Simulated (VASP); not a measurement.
# SnTeS in VASP: a series of runs

SnTeS is run at these levels: PBE, r2SCAN; tasks: relaxation of cell and atoms, single point.

All numbers are computed with VASP 6.6.1; they aren't measurements. Logs are shortened: lines on timing, memory, paths and dates and some standing lists are left out, and cuts for length are marked.

### Step 1. The cell of the first run

The cell holds a slab with vacuum, 3 atoms: a = 3.493 Å, b = 3.493 Å, c = 18.000 Å, α = 90.00°, β = 90.00°, γ = 120.00°.

### Step 2. Relaxation of cell and atoms, PBE

INCAR

```
ALGO = Normal ; DIPOL = 0.5 0.5 0.500
EDIFF = 1E-6 ; EDIFFG = -0.005
ENCUT = 600 ; GGA = PE
IBRION = 2 ; IDIPOL = 3
ISIF = 3 ; ISMEAR = -1
LASPH = T ; LCHARG = F
LDIPOL = T ; LREAL = F
LWAVE = F ; NELM = 100
NSW = 80 ; PREC = Accurate
SIGMA = 0.02
```

KPOINTS

```
k-points
0
Gamma
  12 12 1
```

POSCAR

```
SnTeS
1.0
    3.4934601200      0.0000000000      0.0000000000
   -1.7467300600      3.0254252110      0.0000000000
    0.0000000000      0.0000000000     18.0000000000
Sn S Te
1 1 1
Direct
    0.3333333333      0.6666666667      0.5000000000
    0.6666666667      0.3333333333      0.5947482622
    0.6666666667      0.3333333333      0.4052517378
```

Potentials or basis: VASP PAW PBE potentials, release 64 (Sn_d, S, Te).

The run is started by

```
cat potpaw_PBE.64/Sn_d/POTCAR potpaw_PBE.64/S/POTCAR potpaw_PBE.64/Te/POTCAR > POTCAR
mpirun -np 1 vasp_std > vasp.out
```

OUTCAR:

```text
EDIFF = 1E-6
   EDIFFG = -0.005
   ENCUT = 600
   GGA = PE
   IBRION = 2
   ISIF = 3
   ISMEAR = -1
   LASPH = T
   LREAL = F
   NELM = 100
   NSW = 80
   PREC = Accurate

 ion  position               nearest neighbor table
   1  0.333  0.667  0.500-   2 2.64   3 2.64   2 2.64   3 2.64   2 2.64   3 2.64
   2  0.667  0.333  0.595-   1 2.64   1 2.64   1 2.64
   3  0.667  0.333  0.405-   1 2.64   1 2.64   1 2.64

  LATTYP: Found a hexagonal cell.
 ALAT       =     3.4934601200
 C/A-ratio  =     5.1524847520

  Lattice vectors:

 A1 = (   3.4934601200,   0.0000000000,   0.0000000000)
 A2 = (  -1.7467300600,   3.0254252110,   0.0000000000)
 A3 = (   0.0000000000,   0.0000000000,  18.0000000000)

Analysis of symmetry for initial positions (statically):
=====================================================================
 Subroutine PRICEL returns:
 Original cell was already a primitive cell.

 Routine SETGRP: Setting up the symmetry group for a
 hexagonal supercell.

 Subroutine GETGRP returns: Found  6 space group operations
 (whereof  6 operations were pure point group operations)
 out of a pool of 24 trial point group operations.

The static configuration has the point symmetry C_3v.

Analysis of symmetry for dynamics (positions and initial velocities):
=====================================================================
 Subroutine PRICEL returns:
 Original cell was already a primitive cell.

 Routine SETGRP: Setting up the symmetry group for a
 hexagonal supercell.

 Subroutine GETGRP returns: Found  6 space group operations
 (whereof  6 operations were pure point group operations)
 out of a pool of 24 trial point group operations.

The dynamic configuration has the point symmetry C_3v.

 Subroutine INISYM returns: Found  6 space group operations
 (whereof  6 operations are pure point group operations),
 and found     1 'primitive' translations

----------------------------------------------------------------------------------------

                                     Primitive cell

  volume of cell :     190.2456

  direct lattice vectors                    reciprocal lattice vectors
     3.493460120  0.000000000  0.000000000     0.286249153  0.165266025  0.000000000
    -1.746730060  3.025425211  0.000000000     0.000000000  0.330532051  0.000000000
     0.000000000  0.000000000 18.000000000     0.000000000  0.000000000  0.055555556

  length of vectors
     3.493460120  3.493460120 18.000000000     0.330532051  0.330532051  0.055555556

  position of ions in fractional coordinates (direct lattice)
     0.333333333  0.666666667  0.500000000
     0.666666667  0.333333333  0.594748262
     0.666666667  0.333333333  0.405251738

  ion indices of the primitive-cell ions
   primitive index   ion index
                 1           1
                 2           2
                 3           3

----------------------------------------------------------------------------------------

 KPOINTS: k-points

Automatic generation of k-mesh.
 Grid dimensions read from file:
 generate k-points for:   12   12    1

 Generating k-lattice:

  Cartesian coordinates                     Fractional coordinates (reciprocal lattice)
     0.023854096  0.013772169  0.000000000     0.083333333  0.000000000  0.000000000
     0.000000000  0.027544338  0.000000000     0.000000000  0.083333333  0.000000000
     0.000000000  0.000000000  0.055555556     0.000000000  0.000000000  1.000000000

  Length of vectors
     0.027544338  0.027544338  0.055555556

  Shift w.r.t. Gamma in fractional coordinates (k-lattice)
     0.000000000  0.000000000  0.000000000

 Subroutine IBZKPT returns following result:
 ===========================================

 Found     19 irreducible k-points:

 Following reciprocal coordinates:
            Coordinates               Weight
  0.000000  0.000000  0.000000      1.000000
  0.083333  0.000000  0.000000      6.000000
  0.166667  0.000000  0.000000      6.000000
  0.250000  0.000000  0.000000      6.000000
  0.333333  0.000000  0.000000      6.000000
  0.416667  0.000000  0.000000      6.000000
[... 11 lines left out ...]
  0.333333  0.250000  0.000000     12.000000
  0.333333  0.333333  0.000000      2.000000
   k-points           NKPTS =     19   k-points in BZ     NKDIM =     19   number of bands    NBANDS=     17
   number of dos      NEDOS =    301   number of ions     NIONS =      3
   total plane-waves  NPLWV = 112896
   dimension x,y,z NGX =    28 NGY =   28 NGZ =  144
   dimension x,y,z NGXF=    56 NGYF=   56 NGZF=  288
   ions per type =               1   1   1
   NGX,Y,Z   is equivalent  to a cutoff of  13.32, 13.32, 13.30 a.u.
   NGXF,Y,Z  is equivalent  to a cutoff of  26.65, 26.65, 26.60 a.u.
 SYSTEM =  unknown system
   PREC   = accura    normal or accurate (medium, high low for compatibility)
   ISTART =      0    job   : 0-new  1-cont  2-samecut
   ICHARG =      2    charge: 1-file 2-atom 10-const
   ISPIN  =      1    spin polarized calculation?
   LNONCOLLINEAR =      F non collinear calculations
   LSORBIT =      F    spin-orbit coupling
   LASPH  =      T    aspherical Exc in radial PAW
   ENCUT  =  600.0 eV  44.10 Ry    6.64 a.u.   6.98  6.98 35.95*2*pi/ulx,y,z
   NELM   =    100;   NELMIN=  2; NELMDL= -5     # of ELM steps
   EDIFF  = 0.1E-05   stopping-criterion for ELM
   LREAL  =      F    real-space projection
   EDIFFG = -.5E-02   stopping-criterion for IOM
   NSW    =     80    number of steps for IOM
   IBRION =      2    ionic relax: 0-MD 1-quasi-New 2-CG
   NFREE  =      1    steps in history (QN), initial steepest desc. (CG)
   ISIF   =      3    stress and relaxation
   ISYM   =      2    0-nonsym 1-usesym 2-fastsym
   POTIM  = 0.5000    time-step for ionic-motion
   TEBEG  =    0.0;   TEEND  =   0.0 temperature during run
   PSTRESS=    0.0 pullay stress
   NELECT =      26.0000    total number of electrons
   NUPDOWN=      -1.0000    fix difference up-down
   EMIN   =  10.00;   EMAX   =-10.00  energy-range for DOS
   EFERMI =   0.00;   METHOD = LEGACY
   ISMEAR =    -1;   SIGMA  =   0.02  broadening in eV -4-tet -1-fermi 0-gaus
   EFERMI_NEDOS =   21; number of points for ismear=-14 and -15
   IALGO  =     38    algorithm
   IMIX   =      4    mixing-type and parameters
     AMIX     =   0.40;   BMIX     =  1.00
     AMIX_MAG =   1.60;   BMIX_MAG =  1.00
  volume/ion in A,a.u.               =      63.42       427.95
  Fermi-wavevector in a.u.,A,eV,Ry     =   0.843259  1.593529  9.674911  0.711086
  Thomas-Fermi vector in A             =   1.958098
   LORBIT       =      0    0 simple, 1 ext, 2 COOP (PROOUT), +10 PAW based schemes
   GGA     = PE    functional components
   LHFCALC =     F    Hartree Fock is set to
   AEXX    =    0.0000 exact exchange contribution
   IVDW    =     0    specifies the selected vdW correction
   LEPSILON=     F    determine dielectric tensor
   LRPA    =     F    only Hartree local field effects (RPA)
 conjugate gradient relaxation of ions
 non-spin polarized calculation
  energy-cutoff  :      600.00
  volume of cell :      190.25
 maximum number of plane-waves:      6379
 NGX is ok and might be reduce to    28
   NGX = 13   NGY = 13   NGZ = 71

--------------------------------------- Ionic step        1  -------------------------------------------

 number of electron      26.0000000 magnetization

 Free energy of the ion-electron system (eV)
  ---------------------------------------------------
  ext. energy  EPLUGINS =         0.00000000
  ---------------------------------------------------
  free energy    TOTEN  =        -9.39984713 eV

  energy without entropy =       -9.39866448  energy(sigma->0) =       -9.39925581

------------------------ aborting loop because EDIFF is reached ----------------------------------------

  FORCE on cell =-STRESS in cart. coord.  units (eV):
  Direction    XX          YY          ZZ          XY          YZ          ZX
  --------------------------------------------------------------------------------------
  -------------------------------------------------------------------------------------
  Total        9.8318582      9.8318582      8.3442800      0.0000000     -0.0000000      0.0000000
  in kB       82.8002167     82.8002167     70.2723919      0.0000000     -0.0000000      0.0000000
  external PRESSURE =      78.6242751 kB  Pullay stress =       0.0000000 kB
[... 92 lines left out ...]
  FREE ENERGIE OF THE ION-ELECTRON SYSTEM (eV)
  ---------------------------------------------------
  free  energy   TOTEN  =       -10.8902026556 eV

  energy  without entropy=      -10.8849241504  energy(sigma->0) =      -10.88756340

 dipolmoment           0.000000      0.000000      0.045932 electrons x Angstroem

[... ionic steps 4 to 17 ...]

--------------------------------------- Ionic step       18  -------------------------------------------

 number of electron      25.9999997 magnetization

------------------------ aborting loop because EDIFF is reached ----------------------------------------

  FORCE on cell =-STRESS in cart. coord.  units (eV):
  Direction    XX          YY          ZZ          XY          YZ          ZX
  --------------------------------------------------------------------------------------
  -------------------------------------------------------------------------------------
  Total       -0.0017819     -0.0017819     -0.0160233      0.0000000      0.0000000      0.0000000
  in kB       -0.0122918     -0.0122918     -0.1105319      0.0000000      0.0000000      0.0000000
  external PRESSURE =      -0.0450385 kB  Pullay stress =       0.0000000 kB
[... 59 lines left out ...]
  energy  without entropy=      -11.0528371335  energy(sigma->0) =      -11.05540714

--------------------------------------- Ionic step       20  -------------------------------------------

 number of electron      25.9999997 magnetization

 dipolmoment           0.000000     -0.000000      0.032400 electrons x Angstroem

 Free energy of the ion-electron system (eV)
  ---------------------------------------------------
  ext. energy  EPLUGINS =         0.00000000
  ---------------------------------------------------
  free energy    TOTEN  =       -11.05798092 eV

  energy without entropy =      -11.05282951  energy(sigma->0) =      -11.05540521

 E-fermi :  -1.3354     XC(G=0):  -3.8972

 val. band max:       -1.3385037796   @ k =   0.2500   0.0833   0.0000
 cond. band min:      -1.3050871856   @ k =   0.3333   0.0833   0.0000
 fundamental gap:      0.0334165940
 Fermi energy:        -1.3354158169

 k-point     1 :       0.0000    0.0000    0.0000
  band No.  band energies     occupation
      1     -22.8670      2.00000
      2     -22.8670      2.00000
      3     -22.7958      2.00000
      4     -22.7744      2.00000
      5     -22.7744      2.00000
      6     -15.1933      2.00000
[... 9 lines left out ...]
     16       3.3064      0.00000
     17       3.3064      0.00000
[... 345 lines left out ...]
      3     -22.8025      2.00000
      4     -22.8009      2.00000
      5     -22.7481      2.00000
      6     -13.5548      2.00000
[... 9 lines left out ...]
     16       3.1774      0.00000
     17       3.3632      0.00000

------------------------ aborting loop because EDIFF is reached ----------------------------------------

 vacuum level on the upper side and lower side of the slab       (xc-potential included)         0.239        -0.257

  FORCE on cell =-STRESS in cart. coord.  units (eV):
  Direction    XX          YY          ZZ          XY          YZ          ZX
  --------------------------------------------------------------------------------------
  -------------------------------------------------------------------------------------
  Total       -0.0038823     -0.0038823      0.0029806      0.0000000      0.0000000      0.0000000
  in kB       -0.0267813     -0.0267813      0.0205606      0.0000000      0.0000000      0.0000000
  external PRESSURE =      -0.0110007 kB  Pullay stress =       0.0000000 kB

 VOLUME and BASIS-vectors are now :
 -----------------------------------------------------------------------------
  energy-cutoff  :      600.00
  volume of cell :      232.26
      direct lattice vectors                 reciprocal lattice vectors
     3.642768428 -0.000000000  0.000000000     0.274516489  0.158492169  0.000000000
    -1.821384214  3.154729999 -0.000000000     0.000000000  0.316984338  0.000000000
     0.000000000 -0.000000000 20.210545638     0.000000000  0.000000000  0.049479119
[... 9 lines left out ...]
  FREE ENERGIE OF THE ION-ELECTRON SYSTEM (eV)
  ---------------------------------------------------
  free  energy   TOTEN  =       -11.0579809150 eV

  energy  without entropy=      -11.0528295092  energy(sigma->0) =      -11.05540521

 reached required accuracy - stopping structural energy minimisation

 vacuum level on the upper side and lower side of the slab         4.188         3.678
```

Wall time 21 min (1 thread of Intel Xeon Platinum 8488C (Sapphire Rapids), shared host); peak memory 0.4 GiB.

Results:

| Item | Value |
| --- | --- |
| Free energy | -11.0580 eV |
| Relaxed cell | a = 3.643 Å, b = 3.643 Å, c = 20.211 Å, α = 90.00°, β = 90.00°, γ = 120.00° |
| Space group after relaxing (to 0.1 Å) | P3m1 (No. 156) |
| Energy gained by relaxing | 552.7 meV/atom |
| Ionic steps | 20 |
| Largest force after relaxing | 0.005 eV/Å |
| Band gap on the k mesh | zero (bands 13 and 14 overlap by 2.23 eV) |

Forces in eV/Å, atoms in the order of the input:
```
Sn   0.000  0.000 -0.001
S    0.000  0.000  0.005
Te   0.000  0.000 -0.004
```

Step by step:
```tsv
step	energy change (eV)	largest force (eV/Å)	pressure (GPa)	volume (Å³)
1	0.0000	5.3951	7.86	190.25
2	-1.0217	1.3354	-2.37	289.40
3	-1.4904	1.1530	-0.77	239.45
4	-1.4916	1.1712	-0.69	238.18
5	-1.4919	1.2078	-0.56	236.36
6	-1.5687	0.3449	0.15	229.95
7	-1.5688	0.3520	0.18	229.72
8	-1.5933	0.3949	0.07	231.13
9	-1.6175	0.3040	-0.05	232.66
10	-1.6368	0.3006	-0.17	235.67
11	-1.6549	0.0750	-0.12	234.04
12	-1.6579	0.0570	-0.07	233.02
13	-1.6580	0.0391	0.05	231.65
14	-1.6581	0.0059	0.00	232.22
15	-1.6581	0.0089	0.01	232.24
16	-1.6581	0.0301	-0.04	232.63
17	-1.6581	0.0079	-0.01	232.26
18	-1.6581	0.0040	0.00	232.26
19	-1.6581	0.0120	0.00	232.26
20	-1.6581	0.0050	0.00	232.26
```

Final structure:
```xyz
3
Lattice="3.6428 0.0000 0.0000 -1.8214 3.1547 0.0000 0.0000 0.0000 20.2105" Properties=species:S:1:pos:R:3 pbc="T T T"
Sn    0.0000    2.1032   10.4326
S     1.8214    1.0516   11.9688
Te    1.8214    1.0516    7.9145
```

Caveat: the volume moved by over 15 % at a fixed basis, so the end points are rough; spin-orbit coupling is left out, which moves the levels of the heavy elements.

### Step 3. Single point, r2SCAN

This run uses another cell than the first one.

POSCAR

```
SnTeS
1.0
    3.6571900429      0.0000000000      0.0000000000
   -1.8285950215      3.1672194837      0.0000000000
    0.0000000000      0.0000000000     31.9115607292
Sn S Te
1 1 1
Direct
    0.3333333333      0.6666666667      0.2908478678
    0.6666666667      0.3333333333      0.3383757723
    0.6666666667      0.3333333333      0.2168647173
```

INCAR.step1

```
SYSTEM = SnTeS
ALGO = Normal
DIPOL = 0.5 0.5 0.282
EDIFF = 1E-4
ENCUT = 520
GGA = PE
IDIPOL = 3
ISMEAR = -1
LASPH = .TRUE.
LCHARG = .FALSE.
LDIPOL = .TRUE.
LREAL = .FALSE.
LWAVE = .TRUE.
NBANDS = 20
NELM = 80
PREC = Accurate
SIGMA = 0.02
```

INCAR.step2

```
SYSTEM = SnTeS
ALGO = Normal
DIPOL = 0.5 0.5 0.282
EDIFF = 1E-6
ENCUT = 520
IDIPOL = 3
ISIF = 2
ISMEAR = -1
ISTART = 1
LASPH = .TRUE.
LCHARG = .TRUE.
LDIPOL = .TRUE.
LELF = .TRUE.
LMIXTAU = .TRUE.
LREAL = .FALSE.
LVACPOTAV = .TRUE.
LVHAR = .TRUE.
LWAVE = .FALSE.
METAGGA = R2SCAN
NBANDS = 20
NELM = 80
PREC = Accurate
SIGMA = 0.02
```

KPOINTS

```
k-points
0
G
  12 12 1
  0 0 0
```

Potentials or basis: VASP PAW PBE potentials, release 64 (Sn_d, S, Te).

The run is started by

```
cat potpaw_PBE.64/Sn_d/POTCAR potpaw_PBE.64/S/POTCAR potpaw_PBE.64/Te/POTCAR > POTCAR
cp INCAR.step1 INCAR
mpirun -np 1 vasp_std > vasp.out
cp INCAR.step2 INCAR
mpirun -np 1 vasp_std > vasp.out
```

Wall time 13 min (1 thread of Intel Xeon Platinum 8488C (Sapphire Rapids), shared host); peak memory 0.58 GiB.

Results (log left out):

```
Free energy                     : -58.0479 eV
Largest force                   : 0.005 eV/Å
Band gap on the k mesh          : zero (bands 13 and 14 overlap by 1.92 eV)
Work function of the upper face : 5.67 eV
Work function of the lower face : 5.14 eV
```

Forces on the atoms (eV/Å):
```
Sn   0.000  0.000  0.004
S    0.000  0.000  0.001
Te   0.000  0.000 -0.005
```

Levels at points of the mesh, in eV from the Fermi level:
| k point | band 9 | band 10 | band 11 | band 12 | band 13 | band 14 | band 15 | band 16 | band 17 | band 18 |
| --- | --- | --- | --- | --- | --- | --- | --- | --- | --- | --- |
| (0.00, 0.00, 0.00) | -2.94 | -1.64 | -1.64 | 0.49 | 1.55 | 1.55 | 3.82 | 4.66 | 4.66 | 5.20 |
| (0.50, 0.00, 0.00) | -4.73 | -4.31 | -2.85 | -1.43 | -0.74 | -0.08 | 2.02 | 4.10 | 4.74 | 6.03 |

Caveat: the PAW data sets were made with another functional, which shifts forces and pressure a little; spin-orbit coupling is left out, which moves the levels of the heavy elements.

### Step 4. Single point, r2SCAN

This run uses another cell than the first one.

POSCAR is that of step 3.

INCAR.step1

```
ALGO = Normal ; DIPOL = 0.5 0.5 0.282
EDIFF = 1E-4 ; ENCUT = 520
GGA = PE ; IDIPOL = 3
ISMEAR = -1 ; LASPH = T
LCHARG = F ; LDIPOL = T
LREAL = F ; LWAVE = T
NBANDS = 20 ; NELM = 80
PREC = Accurate ; SIGMA = 0.02
```

INCAR.step2

```
ALGO = Normal ; DIPOL = 0.5 0.5 0.282
EDIFF = 1E-6 ; ENCUT = 520
IDIPOL = 3 ; ISIF = 2
ISMEAR = -1 ; ISTART = 1
LASPH = T ; LCHARG = F
LDIPOL = T ; LMIXTAU = T
LREAL = F ; LWAVE = F
METAGGA = R2SCAN ; NBANDS = 20
NELM = 80 ; PREC = Accurate
SIGMA = 0.02
```

KPOINTS

```
k-points
0
Gamma
  12 12 1
```

The run is started by

```
cat potpaw_PBE.64/Sn_d/POTCAR potpaw_PBE.64/S/POTCAR potpaw_PBE.64/Te/POTCAR > POTCAR
cp INCAR.step1 INCAR
mpirun -np 1 vasp_std > vasp.out
cp INCAR.step2 INCAR
mpirun -np 1 vasp_std > vasp.out
```

It took 11 min on 1 thread of Intel Xeon Platinum 8488C (Sapphire Rapids), shared host; peak memory 0.58 GiB.

The run converged. Its results:

```yaml
Free_energy: -58.0479 eV
Largest_force: 0.005 eV/Å
Band_gap_on_the_k_mesh: zero (bands 13 and 14 overlap by 1.92 eV)
```

Forces on the atoms (eV/Å):
```
Sn   0.000  0.000  0.004
S    0.000  0.000  0.001
Te   0.000  0.000 -0.005
```

Levels at points of the mesh, in eV from the Fermi level:
| k point | band 11 | band 12 | band 13 | band 14 | band 15 | band 16 |
| --- | --- | --- | --- | --- | --- | --- |
| (0.00, 0.00, 0.00) | -1.64 | 0.49 | 1.55 | 1.55 | 3.82 | 4.66 |
| (0.50, 0.00, 0.00) | -2.85 | -1.43 | -0.74 | -0.08 | 2.02 | 4.10 |

Caveat: the PAW data sets were made with another functional, which shifts forces and pressure a little; spin-orbit coupling is left out, which moves the levels of the heavy elements.

The gap in the log of VASP goes by the Fermi energy; the results here count the filled bands.

A second look at the settings:

There is a fault in the input of one of the VASP runs behind these results (SnTeS, PBE, 12×12×1 mesh). ISIF = 3 relaxes the whole cell, including the vector across the vacuum. That length has no physical value to relax to, so the relaxed volume means nothing, and if the vacuum shrinks the periodic images begin to interact. Only the in-plane vectors should relax.

The run was repeated with this line in the INCAR, all else as before:

```
LATTICE_CONSTRAINTS = .TRUE. .TRUE. .FALSE.
```

|  | first run | second run |
| --- | --- | --- |
| length of the vector across the vacuum (Å) | 20.211 | 18.000 |
| relaxed length of the first cell vector (Å) | 3.643 | 3.641 |
| relaxed length of the second cell vector (Å) | 3.643 | 3.641 |

The first run's third vector and volume are artefacts of the relaxation. The in-plane vectors agree to 0.002 Å, so those stand.

Both runs used VASP 6.6.1, the later one in a build with local bug fixes that don't change this comparison. The second took 35 min on one core of an Intel Xeon Platinum 8375C, on a shared host.
